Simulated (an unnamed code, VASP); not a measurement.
# Hf2CF2 in two plane-wave programs

Aim: how closely do two programs agree when they are given the same cell, functional and k mesh? The cell is taken from a series of runs on this material, whose earlier steps may have relaxed, scaled, displaced or heated it; both programs get it as it stands.

Program: the unnamed code. Level of theory: plane waves, with VASP 6.6.1 beside it; PBEsol. Results are calculated unless marked as measured.

## 1. Set-up

The cell holds 5 atoms: 1 C, 2 Hf and 2 F. Cell: a = 3.235 Å, b = 3.235 Å, c = 33.200 Å, α = 90.0°, β = 90.0°, γ = 120.0°. Vacuum lies along c.

As a file:

```cif
data_structure
_symmetry_space_group_name_H-M 'P 1'
_symmetry_Int_Tables_number 1
_cell_length_a 3.2346
_cell_length_b 3.2346
_cell_length_c 33.2000
_cell_angle_alpha 90.000
_cell_angle_beta 90.000
_cell_angle_gamma 120.000
_cell_volume 300.83
loop_
_atom_site_label
_atom_site_type_symbol
_atom_site_fract_x
_atom_site_fract_y
_atom_site_fract_z
_atom_site_occupancy
C1 C 0.00000 0.00000 0.30120 1
Hf2 Hf 0.33333 0.66667 0.33725 1
Hf3 Hf 0.66667 0.33333 0.26516 1
F4 F 0.66667 0.33333 0.37738 1
F5 F 0.33333 0.66667 0.22503 1
```

## 2. VASP: zone-centre phonons, PBEsol

Second derivatives magnify differences that forces hide, and they need a tight electronic threshold.

Lines of VASP's logs that name or quote its potential files are left out.

INCAR reads:

```
SYSTEM = Hf2CF2
PREC = Accurate
ENCUT = 600
EDIFF = 1E-08
NELM = 120
ISMEAR = 1
SIGMA = 0.2
LREAL = .FALSE.
ALGO = Normal
GGA = PS
NBANDS = 25
LASPH = .TRUE.
LORBIT = 11
LWAVE = .FALSE.
LCHARG = .FALSE.
ISIF = 2
LDIPOL = .TRUE.
IDIPOL = 3
DIPOL = 0.5 0.5 0.301
LVHAR = .TRUE.
IBRION = 8
GGA_COMPAT = .FALSE.
NELMDL = -8
KPAR = 2
```

POSCAR reads:

```
Hf2CF2
1.0
    3.2346358140      0.0000000000      0.0000000000
   -1.6173179070      2.8012767870      0.0000000000
    0.0000000000      0.0000000000     33.2000000000
C Hf F
1 2 2
Direct
    0.0000000000      0.0000000000      0.3012048193
    0.3333333333      0.6666666667      0.3372488151
    0.6666666667      0.3333333333      0.2651608235
    0.6666666667      0.3333333333      0.3773774124
    0.3333333333      0.6666666667      0.2250322262
```

KPOINTS reads:

```
Automatic mesh
0
Gamma
12 12 1
0 0 0
```

PAW data sets: C, Hf_pv and F (PBE family, release 64).

Launch:

```sh
> mpirun -np 2 vasp_std
```

Numbers of over 12 decimals in the logs are rounded to 6 here.

Log:

```text
[banner, memory and clock lines left out]
running    2 mpi-ranks, on    1 nodes
 distrk:  each k-point on    1 cores,    2 groups
 distr:  one band on    1 cores,    1 groups

 POSCAR found type information on POSCAR C HfF
 POSCAR found :  3 types and       5 ions
|                                                                             |
|               ----> ADVICE to this user running VASP <----                  |
|                                                                             |
|     You enforced a specific xc type in the INCAR file but a different       |
|     [... a line on the potential file left out ...]
|     I HOPE YOU KNOW WHAT YOU ARE DOING!                                     |
|                                                                             |

 LDA part: xc-table for (Slater+PW92), standard interpolation
 POSCAR, INCAR and KPOINTS ok, starting setup
 FFT: planning ... GRIDC
 FFT: planning ... GRID_SOFT
 FFT: planning ... GRID
 WAVECAR not read
 entering main loop
       N       E                     dE             d eps       ncg     rms          rms(c)
DAV:   1     0.298905390130E+03    0.29891E+03   -0.19832E+04  1190   0.133E+03
DAV:   2    -0.167244870213E+02   -0.31563E+03   -0.31010E+03  1281   0.298E+02
DAV:   3    -0.518766641084E+02   -0.35152E+02   -0.34984E+02  1195   0.966E+01
DAV:   4    -0.525394298463E+02   -0.66277E+00   -0.66077E+00  1292   0.150E+01
DAV:   5    -0.525504976029E+02   -0.11068E-01   -0.11060E-01  1220   0.187E+00
DAV:   6    -0.525508896302E+02   -0.39203E-03   -0.39195E-03  1308   0.350E-01
DAV:   7    -0.525509072790E+02   -0.17649E-04   -0.17646E-04  1228   0.670E-02
DAV:   8    -0.525509081682E+02   -0.88922E-06   -0.88854E-06  1308   0.154E-02    0.758E+01
DAV:   9    -0.460691118302E+02    0.64818E+01   -0.30419E+01  1063   0.269E+01    0.508E+01
DAV:  10    -0.459439467558E+02    0.12517E+00   -0.28616E+00  1323   0.110E+01    0.683E+00
DAV:  11    -0.458728312993E+02    0.71115E-01   -0.53924E-01  1231   0.414E+00    0.233E+00
DAV:  12    -0.458646937959E+02    0.81375E-02   -0.29639E-02  1314   0.113E+00    0.113E+00
DAV:  13    -0.458621774765E+02    0.25163E-02   -0.85472E-03  1323   0.561E-01    0.437E-01
DAV:  14    -0.458607974068E+02    0.13801E-02   -0.23280E-03  1292   0.242E-01    0.195E-01
[...]
DAV:  23    -0.458627464744E+02   -0.14361E-04   -0.37559E-07  1179   0.234E-03    0.855E-04
DAV:  24    -0.458627540115E+02   -0.75371E-05   -0.16639E-07  1058   0.156E-03    0.185E-03
DAV:  25    -0.458627567208E+02   -0.27093E-05   -0.63927E-08  1099   0.854E-04    0.567E-04
DAV:  26    -0.458627571066E+02   -0.38578E-06   -0.15500E-09   972   0.276E-04    0.674E-05
DAV:  27    -0.458627574596E+02   -0.35301E-06   -0.26857E-09   886   0.206E-04    0.483E-05
DAV:  28    -0.458627575180E+02   -0.58452E-07    0.26582E-11   939   0.886E-05    0.857E-05
DAV:  29    -0.458627575604E+02   -0.42352E-07    0.23764E-10   882   0.835E-05    0.140E-05
DAV:  30    -0.458627575652E+02   -0.47689E-08    0.58241E-10   889   0.285E-05
   1 F= -.45862758E+02 E0= -.45862237E+02  d E =-.156233E-02
 Linear response reoptimize wavefunctions to high precision
DAV:   1    -0.458627575729E+02   -0.77030E-08    0.61404E-10   790   0.321E-05
DAV:   2    -0.458627575728E+02    0.40018E-10    0.63730E-10   763   0.100E-05
 Linear response DOF=           6
 Linear response progress:
  Degree of freedom:   1/  6
       N       E                     dE             d eps       ncg     rms          rms(c)
RMM:   1    -0.121852644100E+00   -0.12185E+00    0.77930E-02  4637   0.141E+00
RMM:   2    -0.120173462081E+00    0.16792E-02   -0.80791E-03  3708   0.282E-01    0.749E-01
RMM:   3    -0.120405634057E+00   -0.23217E-03   -0.15070E-03  3427   0.133E-01    0.440E-01
RMM:   4    -0.121508862803E+00   -0.11032E-02   -0.12908E-03  3537   0.132E-01    0.356E-02
RMM:   5    -0.121245481420E+00    0.26338E-03   -0.61698E-05  3572   0.307E-02    0.183E-02
RMM:   6    -0.121157925156E+00    0.87556E-04   -0.10999E-05  3841   0.124E-02    0.530E-03
RMM:   7    -0.121194187186E+00   -0.36262E-04   -0.13738E-06  3665   0.535E-03    0.386E-03
[...]
RMM:   4    -0.276933623243E+00    0.66541E-02   -0.58624E-03  1548   0.338E-01    0.443E-01
RMM:   5    -0.276409218027E+00    0.52441E-03   -0.39096E-03  1839   0.272E-01    0.263E-01
RMM:   6    -0.276549817981E+00   -0.14060E-03   -0.45831E-04  1916   0.710E-02    0.221E-01
RMM:   7    -0.277138027181E+00   -0.58821E-03   -0.54268E-04  1863   0.834E-02    0.193E-01
RMM:   8    -0.276913129420E+00    0.22490E-03   -0.82017E-05  1818   0.426E-02    0.282E-02
RMM:   9    -0.276946837637E+00   -0.33708E-04   -0.51644E-05  1996   0.169E-02    0.181E-02
RMM:  10    -0.277044839184E+00   -0.98002E-04    0.44568E-06  1871   0.950E-03    0.471E-03
RMM:  11    -0.277149420987E+00   -0.10458E-03    0.13006E-05  1821   0.103E-02    0.396E-03
RMM:  12    -0.277200809762E+00   -0.51389E-04    0.11351E-05  1784   0.497E-03    0.209E-03
RMM:  13    -0.277241253390E+00   -0.40444E-04    0.54720E-06  1858   0.410E-03    0.101E-03
RMM:  14    -0.277257448045E+00   -0.16195E-04    0.44531E-06  1903   0.237E-03    0.142E-03
RMM:  15    -0.277265539475E+00   -0.80914E-05    0.32277E-06  1879   0.141E-03    0.622E-04
RMM:  16    -0.277269150269E+00   -0.36108E-05    0.40601E-06  1923   0.112E-03    0.280E-04
RMM:  17    -0.277270053381E+00   -0.90311E-06    0.31026E-06  1991   0.518E-04    0.308E-04
[...]
RMM:  47    -0.277266455465E+00    0.31847E-09   -0.21088E-07  1691   0.873E-05    0.561E-07
RMM:  48    -0.277266455947E+00   -0.48187E-09   -0.21136E-07  1681   0.873E-05    0.191E-07
RMM:  49    -0.277266455347E+00    0.59953E-09   -0.21296E-07  1671   0.873E-05    0.515E-07
RMM:  50    -0.277266455583E+00   -0.23586E-09   -0.21244E-07  1676   0.873E-05    0.144E-07
RMM:  51    -0.277266455814E+00   -0.23084E-09   -0.22075E-07  1678   0.873E-05    0.457E-07
RMM:  52    -0.277266455378E+00    0.43562E-09   -0.21560E-07  1669   0.873E-05    0.110E-07
RMM:  53    -0.277266455967E+00   -0.58886E-09   -0.22051E-07  1673   0.873E-05    0.415E-07
RMM:  54    -0.277266455748E+00    0.21948E-09   -0.21856E-07  1667   0.873E-05    0.839E-08
 first order change of Fermi-energy   0.53731E+01
 force on displaced ion       2 direction 3 :  -0.000   0.000 -31.688
 Linear response progress:
  Degree of freedom:   5/  6
       N       E                     dE             d eps       ncg     rms          rms(c)
RMM:   1    -0.541226417155E+00   -0.54123E+00    0.50632E-01  7267   0.377E+00
RMM:   2    -0.521414702494E+00    0.19812E-01   -0.27662E-02  5422   0.964E-01    0.345E-01
RMM:   3    -0.522790686069E+00   -0.13760E-02   -0.14351E-03  6456   0.166E-01    0.258E-01
RMM:   4    -0.524638460526E+00   -0.18478E-02   -0.31058E-04  5978   0.989E-02    0.270E-02
RMM:   5    -0.524295326516E+00    0.34313E-03   -0.29368E-05  6197   0.235E-02    0.216E-02
RMM:   6    -0.524246103578E+00    0.49223E-04   -0.26987E-06  6689   0.718E-03    0.151E-02
RMM:   7    -0.524260168258E+00   -0.14065E-04   -0.16410E-07  6769   0.242E-03    0.522E-03
RMM:   8    -0.524267821174E+00   -0.76529E-05   -0.18824E-08  6797   0.116E-03    0.126E-03
RMM:   9    -0.524270134402E+00   -0.23132E-05   -0.32658E-08  6792   0.454E-04    0.194E-04
RMM:  10    -0.524271827441E+00   -0.16930E-05   -0.11754E-07  6645   0.265E-04    0.618E-05
RMM:  11    -0.524272209025E+00   -0.38158E-06    0.59247E-08  7023   0.145E-04    0.298E-05
RMM:  12    -0.524272111664E+00    0.97361E-07    0.88549E-09  6797   0.107E-04    0.523E-06
RMM:  13    -0.524272153062E+00   -0.41398E-07   -0.46024E-08  7184   0.906E-05    0.470E-06
RMM:  14    -0.524272163212E+00   -0.10151E-07   -0.24324E-08  6649   0.858E-05    0.194E-06
RMM:  15    -0.524272176735E+00   -0.13522E-07   -0.63989E-08  5998   0.850E-05    0.791E-07
RMM:  16    -0.524272175902E+00    0.83267E-09   -0.21933E-08  5380   0.845E-05    0.259E-07
 first order change of Fermi-energy   0.11045E-03
 force on displaced ion       4 direction 1 :  -3.023  -0.001   0.012
 Linear response progress:
  Degree of freedom:   6/  6
       N       E                     dE             d eps       ncg     rms          rms(c)
RMM:   1    -0.630886581530E+00   -0.63089E+00    0.83148E-01  2823   0.523E+00
RMM:   2    -0.559217070807E+00    0.71670E-01   -0.20826E-02  1664   0.120E+00    0.535E-01
RMM:   3    -0.558534485592E+00    0.68259E-03   -0.26512E-02  1654   0.548E-01    0.356E-01
RMM:   4    -0.556048604114E+00    0.24859E-02   -0.23739E-03  1433   0.201E-01    0.165E-01
RMM:   5    -0.556663307656E+00   -0.61470E-03   -0.78522E-04  1705   0.114E-01    0.108E-01
RMM:   6    -0.556641420935E+00    0.21887E-04   -0.32729E-05  1642   0.250E-02    0.927E-02
RMM:   7    -0.556700134402E+00   -0.58713E-04   -0.72337E-05  1737   0.318E-02    0.462E-02
RMM:   8    -0.556711924317E+00   -0.11790E-04    0.17665E-06  1588   0.944E-03    0.190E-02
RMM:   9    -0.556710811696E+00    0.11126E-05   -0.53570E-06  1707   0.659E-03    0.358E-03
RMM:  10    -0.556718413639E+00   -0.76019E-05   -0.36941E-06  1746   0.430E-03    0.148E-03
RMM:  11    -0.556722521796E+00   -0.41082E-05   -0.44993E-06  1770   0.317E-03    0.376E-03
RMM:  12    -0.556725744986E+00   -0.32232E-05   -0.38091E-06  1775   0.257E-03    0.387E-04
RMM:  13    -0.556727169276E+00   -0.14243E-05   -0.43284E-06  1779   0.120E-03    0.511E-04
RMM:  14    -0.556726652276E+00    0.51700E-06   -0.32115E-06  1799   0.924E-04    0.373E-04
[...]
RMM:  26    -0.556724790139E+00   -0.87657E-09   -0.30067E-06  1646   0.104E-04    0.115E-06
RMM:  27    -0.556724797181E+00   -0.70429E-08   -0.30474E-06  1600   0.103E-04    0.138E-06
RMM:  28    -0.556724802684E+00   -0.55024E-08   -0.30220E-06  1586   0.103E-04    0.905E-07
RMM:  29    -0.556724808500E+00   -0.58158E-08   -0.31699E-06  1600   0.103E-04    0.240E-07
RMM:  30    -0.556724810366E+00   -0.18667E-08   -0.29370E-06  1497   0.103E-04    0.114E-07
RMM:  31    -0.556724811702E+00   -0.13352E-08   -0.30384E-06  1518   0.103E-04    0.115E-07
RMM:  32    -0.556724812735E+00   -0.10335E-08   -0.32764E-06  1501   0.103E-04    0.146E-07
RMM:  33    -0.556724812930E+00   -0.19452E-09   -0.28110E-06  1486   0.103E-04    0.938E-08
 first order change of Fermi-energy  -0.30683E+01
 force on displaced ion       4 direction 3 :   0.000  -0.000 -11.523
 Linear response finished
```

## Going back: the dipole correction in a response run

The input of VASP's phonon run in step 2 combines linear response (IBRION = 8) with the dipole correction (LDIPOL). VASP doesn't warn of that, but in this version the combination can spoil the modes that move atoms along the normal. The modes show it: a free slab can be moved in any direction at no cost, so three of them must be zero, yet only two lie within 10 cm⁻¹ of zero.

The rerun leaves the dipole correction out. Changes to INCAR:

```diff
-LDIPOL = .TRUE.
-IDIPOL = 3
-DIPOL = 0.5 0.5 0.301
-LVHAR = .TRUE.
```

VASP rounds the bands to 32 for these ranks. The runs of the test:

| run | LDIPOL |
| --- | --- |
| first run | on |
| rerun | off |
| finite displacements | on |

The modes in cm⁻¹, with imaginary ones negative and each column sorted, so that a row need not be the same vibration throughout:

| no. | first run | rerun | finite displacements |
| --- | --- | --- | --- |
| 1 | -217.5 | -0.3 | -0.1 |
| 2 | -0.3 | -0.3 | -0.1 |
| 3 | -0.3 | 0.0 | 0.0 |
| 4 | 133.6 | 133.6 | 133.6 |
| 5 | 133.6 | 133.6 | 133.6 |
| 6 | 189.3 | 188.2 | 188.3 |
| 7 | 210.8 | 210.8 | 204.7 |
| 8 | 210.8 | 210.8 | 204.7 |
| 9 | 217.7 | 217.7 | 218.1 |
| 10 | 217.7 | 217.7 | 218.1 |
| 11 | 379.6 | 391.1 | 391.7 |
| 12 | 392.3 | 394.3 | 391.9 |
| 13 | 606.7 | 622.7 | 619.3 |
| 14 | 691.9 | 691.9 | 687.4 |
| 15 | 691.9 | 691.9 | 687.4 |

Finite displacements (IBRION = 6) are an independent check, and do work with the dipole correction. Row by row, the rerun and that check differ most at no. 7 (210.8 against 204.7 cm⁻¹) and no. 8 (210.8 against 204.7 cm⁻¹). Where the two methods differ, the frequency stays in doubt. The first run was on 2 MPI ranks of Intel Xeon 6975P-C (Granite Rapids), shared host. The new runs used another build of VASP 6.6.1, on 16 MPI ranks of AMD EPYC (Zen 3) in a virtual machine, shared host.

Row by row, the first run and the rerun differ most at no. 1 (-217.5 against -0.3 cm⁻¹), no. 11 (379.6 against 391.1 cm⁻¹) and no. 13 (606.7 against 622.7 cm⁻¹). These values supersede the first ones. Other numbers and conclusions above still rest on the first settings, and may be off too.

[end of part 1 of 3]

[Lines on the potential files, build, host, timing and source positions are cut from VASP's logs without a mark.]

[Logs are printed without paths, hosts, clocks, repeated set-up lines and the standing remarks that a program may print on its own settings, such as how far it seeks lower states.]

[Hosts, paths, dates, database ids (printed as entryN), source tags and the programs' standing remarks are cut or masked in the printed files.]

[VASP runs that did not converge can be left out without a line of their own.]
